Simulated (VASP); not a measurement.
BaB3:

```
Ba B
1.0
     4.16226    0.00000    0.00000
     0.00000    4.16226    0.00000
     0.00000    0.00000    4.16226
Ba B
1 3
Cartesian
  0.0000 0.0000 0.0000
  2.0811 0.0000 0.0000
  0.0000 2.0811 0.0000
  0.0000 0.0000 2.0811
```

| Item | Value |
| --- | --- |
| Program | VASP 6.6.1 |
| Task | relaxation of cell and atoms |
| Functional | PBE |
| Potentials or basis | VASP PAW PBE potentials, release 64 (Ba_sv, B) |
| Cutoff | 500 eV |
| k mesh | 4 × 4 × 4 |
| Occupations | gaussian, width 0.1 eV |
| Spin | no spin polarisation |

At the start: pressure 29.0 GPa; volume 18.03 Å³/atom.

Question: How do energy, volume and symmetry change on relaxing?

Answer: Over 6 steps the energy falls by 1360.9 meV/atom and the volume is 36.83 Å³/atom (+104.3 %); space group Pm-3m (No. 221, to 0.1 Å) before and after.

Step by step:
| step | energy change (eV) | largest force (eV/Å) | pressure (GPa) | volume (Å³) |
| --- | --- | --- | --- | --- |
| 1 | 0.0000 | 0.0000 | 29.03 | 72.11 |
| 2 | -4.7630 | 0.0000 | 7.71 | 111.86 |
| 3 | -5.3029 | 0.0000 | 2.74 | 129.48 |
| 4 | -5.3319 | 0.0000 | -1.39 | 170.08 |
| 5 | -5.4364 | 0.0000 | -0.45 | 152.97 |
| 6 | -5.4435 | 0.0000 | 0.08 | 147.31 |

Final structure:
```
Ba B
1.0
     5.28135    0.00000    0.00000
     0.00000    5.28135    0.00000
     0.00000    0.00000    5.28135
Ba B
1 3
Cartesian
  0.0000 0.0000 0.0000
  2.6407 0.0000 0.0000
  0.0000 2.6407 0.0000
  0.0000 0.0000 2.6407
```

Caveat: the k points lie up to 0.30 Å⁻¹ apart in the final cell; the volume moved by over 15 % at a fixed basis, so the end points are rough; the highest band isn't always empty, so the run may have too few bands.

The PBE cell relaxation behind this (4 atoms in its input) took 36 s of wall time on one MPI rank of Intel Xeon 8481C. The command was `mpirun -np 1 vasp_std > vasp.out`. The host was shared, so the time is rough.

Checking the settings:

There is a warning in the output of the VASP run above:

```
Your highest band is occupied at some k-points! Unless you are
performing a calculation for an insulator or semiconductor, without
unoccupied bands, you have included TOO FEW BANDS!! Please increase
the parameter NBANDS in file INCAR to ensure that the highest band
is unoccupied at all k-points. It is always recommended to include
a few unoccupied bands to accelerate the convergence of
molecular-dynamics runs (even for insulators or semiconductors),
since the presence of unoccupied bands improves wavefunction
prediction and helps to suppress 'band-crossings'.
```

With 13 bands the highest one wasn't always empty. A run without an empty band can't tell whether further states should be occupied, and if they should, its results are off.

So the calculation was run again with this line in the INCAR, and nothing else changed:

```
NBANDS = 19
```

The warning no longer appears.

|  | first run | second run |
| --- | --- | --- |
| relaxed volume per atom (Å³) | 36.83 | 36.83 |
| relaxed length of the first cell vector (Å) | 5.281 | 5.282 |

Here the values hardly move, which could only be known by checking.

Both runs used VASP 6.6.1, the later one in a build with local bug fixes. The second took 59 s on one core of an Intel Xeon Platinum 8375C, on a shared host.
